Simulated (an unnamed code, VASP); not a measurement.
Si in VASP and in the unnamed code

```
Si
1.0
     3.05746    0.00000    0.00000
    -1.52873    2.64784    0.00000
     0.00000    0.00000   14.83807
Si
6
Direct
  0.66667 0.33333 0.91724
  0.00000 0.00000 0.25000
  0.66667 0.33333 0.58276
  0.33333 0.66667 0.41724
  0.00000 0.00000 0.75000
  0.33333 0.66667 0.08276
```

Alike in both runs: task relaxation of cell and atoms; functional PBE; k mesh 6 × 6 × 2; occupations gaussian, width 0.1 eV; no spin polarisation.

|  | VASP | unnamed code |
| --- | --- | --- |
| version | VASP 6.6.1 | unnamed code |
| potentials or method | VASP PAW PBE potentials, release 64 (Si) | scalar-relativistic, plane waves, PAW |
| plane-wave cutoff (eV) | 600 | 420 |
| valence electrons in the cell | 24 | 24 |

```tsv
	VASP	unnamed code	unnamed code less VASP
gap on the k mesh at the Fermi level, each at its own relaxed structure (eV)	none	none	-
relaxed volume (Å³/atom)	14.75	14.75	-0.002
relaxed cell length with the largest relative difference (Å)	11.904	11.912	+0.0082
energy change over the relaxation (meV/atom)	-403	-388	+15.1
```

A gap of «none» marks a metal or a gap that the smearing closes.

Caveats: the k mesh is coarse (spacing up to 0.40 Å⁻¹), so the values aren't converged; the volume moved by over 15 % (VASP); the bands computed are all filled at some k points, so no gap is given.

Cost of the runs:

- unnamed code: 21 s of wall time on 1 thread of an Arm Neoverse V1, started by `dft run input.yaml --threads 1 --pin off --max-ram 2048MiB --backend cpu --events-out ev --progress --plain --runs-dir out`.

Each run was timed once on a host shared with other jobs, which can slow it. The unnamed code's time covers its whole relaxation, of 9 steps. The unnamed code was a development build.

A closer look at the VASP input:

The output of the VASP run above holds a warning:

```
Your highest band is occupied at some k-points! Unless you are
performing a calculation for an insulator or semiconductor, without
unoccupied bands, you have included TOO FEW BANDS!! Please increase
the parameter NBANDS in file INCAR to ensure that the highest band
is unoccupied at all k-points. It is always recommended to include
a few unoccupied bands to accelerate the convergence of
molecular-dynamics runs (even for insulators or semiconductors),
since the presence of unoccupied bands improves wavefunction
prediction and helps to suppress 'band-crossings'.
```

With 16 bands the highest one wasn't always empty. A run without an empty band can't tell whether further states should be occupied, and if they should, its results are off.

So the calculation was run again with this line in the INCAR, all else as before:

```
NBANDS = 23
```

The warning no longer appears.

|  | first run | second run |
| --- | --- | --- |
| relaxed volume per atom (Å³) | 14.75 | 14.75 |
| relaxed length of the third cell vector (Å) | 11.904 | 11.903 |

Here the values hardly move, which could only be known by checking.

Both runs used VASP 6.6.1, the later one in a build with local bug fixes.
